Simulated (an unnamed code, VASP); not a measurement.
**One calculation of Si2Bi2S, two programs**

INCAR

```
SYSTEM = Si2Bi2S
  ALGO = Normal
  EDIFF = 1E-6
  EDIFFG = -0.01
  ENCUT = 600
  GGA = PE
  IBRION = 2
  ISIF = 3
  ISMEAR = 0
  LASPH = .TRUE.
  LCHARG = .FALSE.
  LREAL = .FALSE.
  LWAVE = .FALSE.
  NELM = 80
  NSW = 100
  PREC = Accurate
  SIGMA = 0.1
```

File KPOINTS:

```
k-points
0
G
  12 12 4
  0 0 0
```

POSCAR

```
Si2Bi2S
1.0
    3.3578728674      0.0000000000      0.0000000000
   -1.6789364337      2.9080032058      0.0000000000
    0.0000000000      0.0000000000     13.5527570849
Si Bi S
2 2 1
Direct
    0.0000000000      0.0000000000      0.3443697800
    0.0000000000      0.0000000000      0.6556302200
    0.0000000000      0.0000000000      0.1153233405
    0.0000000000      0.0000000000      0.8846766595
    0.0000000000      0.0000000000      0.5000000000
```

Input for the unnamed code:

```yaml
crystal:
  lattice:
    - [3.3578728674, 0.0, 0.0]
    - [-1.6789364337, 2.9080032058, 0.0]
    - [0.0, 0.0, 13.5527570849]
  atoms:
    - { symbol: Si, position: [0.0, 0.0, 0.34436978] }
    - { symbol: Si, position: [0.0, 0.0, 0.65563022] }
    - { symbol: Bi, position: [0.0, 0.0, 0.1153233405] }
    - { symbol: Bi, position: [0.0, 0.0, 0.8846766595] }
    - { symbol: S, position: [0.0, 0.0, 0.5] }
basis:
  ecutwfc: 420
kpoints:
  mp_grid: { grid: [12, 12, 4] }
hamiltonian:
  xc: pbe
scf:
  occupations: { method: gaussian, width: 0.1 }
output:
  forces: true
  stress: true
  eigenvalues: true
  write_density: true
  write_potential: true
  elf: true
  volumetric_format: npy
relax:
  adjacent_minimum: "off"
  f_tol: 0.01
  max_steps: 80
  cell: { stress_tol: 0.05 }
```

Alike in both runs: task relaxation of cell and atoms; functional PBE; k mesh 12 × 12 × 4; occupations gaussian, width 0.1 eV; no spin polarisation.

|  | VASP | unnamed code |
| --- | --- | --- |
| version | VASP 6.6.1 | unnamed code |
| potentials or method | VASP PAW PBE potentials, release 64 (Si, Bi_d, S) | scalar-relativistic, plane waves, PAW |
| plane-wave cutoff (eV) | 600 | 420 |
| valence electrons in the cell | 44 | 44 |

The unnamed code gave:

```
gap on the k mesh at the Fermi level, each at its own relaxed structure (eV)  : none
relaxed volume (Å³/atom)                                                      : 27.29
relaxed length of the cell vector where the two differ most in proportion (Å) : 14.066
```

Task: What did VASP give for the same quantities?

Result: gap on the k mesh at the Fermi level, each at its own relaxed structure (eV): none; relaxed volume (Å³/atom): 27.24; relaxed length of the cell vector where the two differ most in proportion (Å): 14.048.

A gap of «none» marks a metal or a gap that the smearing closes.

Neither program's run includes spin-orbit coupling. Noted on VASP's run: too few bands were computed for a metal, which may touch its energy and stress.

Run times:

|  | unnamed code | VASP |
| --- | --- | --- |
| wall time | 225 s | not given |
| run on | 1 thread | 1 core |
| processor | Intel Xeon at 2.5 GHz (Skylake/Cascade Lake) | Intel Xeon 8259CL |
| launch command | `dft run input.yaml --threads 1 --pin off --max-ram 2560MiB --backend cpu --events-out ev --progress --plain --runs-dir out` | `mpirun -np 1 vasp_std > vasp.out` |

Each run was timed once on a host shared with other jobs, which can slow it. The unnamed code's time covers its whole relaxation, of 8 steps. The unnamed code was a development build. These times show the scale of the cost.

A second look at the settings:

There is a warning in the output of the VASP run above:

```
Your highest band is occupied at some k-points! Unless you are
performing a calculation for an insulator or semiconductor, without
unoccupied bands, you have included TOO FEW BANDS!! Please increase
the parameter NBANDS in file INCAR to ensure that the highest band
is unoccupied at all k-points. It is always recommended to include
a few unoccupied bands to accelerate the convergence of
molecular-dynamics runs (even for insulators or semiconductors),
since the presence of unoccupied bands improves wavefunction
prediction and helps to suppress 'band-crossings'.
```

With 26 bands the highest one wasn't always empty. A run without an empty band can't tell whether further states should be occupied, and if they should, its results are off.

So the calculation was run again with this line in the INCAR, all else as before:

```
NBANDS = 37
```

The warning no longer appears.

|  | first run | second run |
| --- | --- | --- |
| relaxed volume per atom (Å³) | 27.24 | 27.26 |
| relaxed length of the third cell vector (Å) | 14.048 | 14.052 |

Here the values hardly move, which could only be known by checking.

Both runs used VASP 6.6.1, the later one in a build with local bug fixes.
